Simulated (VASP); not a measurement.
Write the native input for VASP 6.6.1 that does the following.

| Property | Result |
| --- | --- |
| Task | single point |
| Functional | PBEsol |
| Potentials or basis | VASP PAW PBE potentials, release 64 (Mg_sv) |
| Cutoff | 600 eV |
| k mesh | 18 × 18 × 17 |
| Occupations | fermi-dirac, width 0.1 eV |
| Spin | no spin polarisation |
| Dipole correction | no |
| Further INCAR settings | ALGO = Normal; EDIFF = 1e-06; NBANDS = 11 |

The structure of Mg lies in POSCAR:

```
Mg
1.0
    2.4122840751      0.0000000000      0.0000000000
   -1.2061420376      2.0890992902      0.0000000000
    0.0000000000      0.0000000000      2.2307027727
Mg
1
Direct
    0.0000000000      0.0000000000      0.0000000000
```

This isn't the form of Mg at room conditions, which is hcp.

One way to write it, as run:

INCAR

```
PREC = Accurate ; ENCUT = 600
EDIFF = 1E-6 ; ISMEAR = -1
SIGMA = 0.1 ; LREAL = False
LASPH = True ; NELM = 120
ALGO = Normal ; ISIF = 2
LWAVE = False ; LCHARG = False
GGA = PS ; NBANDS = 11
GGA_COMPAT = False
```

KPOINTS

```
Automatic mesh
0
Gamma
  18 18 17
```

Potentials or basis: VASP PAW PBE potentials, release 64 (Mg_sv).

The run is started by

```console
$ cat potpaw_PBE.64/Mg_sv/POTCAR > POTCAR
$ mpirun -np 1 vasp_std > vasp.out
```

It gave:

```json
{
  "Pressure": "99.7 GPa",
  "Band gap on the k mesh": "zero (bands 5 and 6 overlap by 6.55 eV)"
}
```

Caveat: the cutoff is under 1.25 times the usual one of these potentials, so pressure, stress and relaxed cells hold a basis-set (Pulay) error; the cell stands under pressure; the PAW data sets were made with another functional, which shifts forces and pressure a little.

It took 28 s on 1 thread of AMD EPYC 7R13 Processor (Zen 3) (shared host), peak memory 0.12 GiB.

Follow-up:

A setting needs another look in the VASP run above. ENCUT = 600 eV leaves little margin over the default cutoff (ENMAX) of the Mg_sv potential. An incomplete basis shows most in the stress, where it acts as a false pressure (Pulay stress), and so also in a relaxed cell. The usual choice for stresses is about 1.3 times the largest ENMAX.

So the calculation was run again with this line in the INCAR, and nothing else changed:

```
ENCUT = 650
```

|  | first run | second run |
| --- | --- | --- |
| pressure (GPa) | 99.65 | 98.79 |

With the change the pressure falls by 0.86 GPa. As far as this setting goes, the second run's values are the better ones. The other settings and the input cell are as before, and weren't tested.

Both runs used VASP 6.6.1, the later one in a build with local bug fixes that don't change this comparison. The second took 12 s on one core of an Intel Xeon 6975P-C, on a shared host.
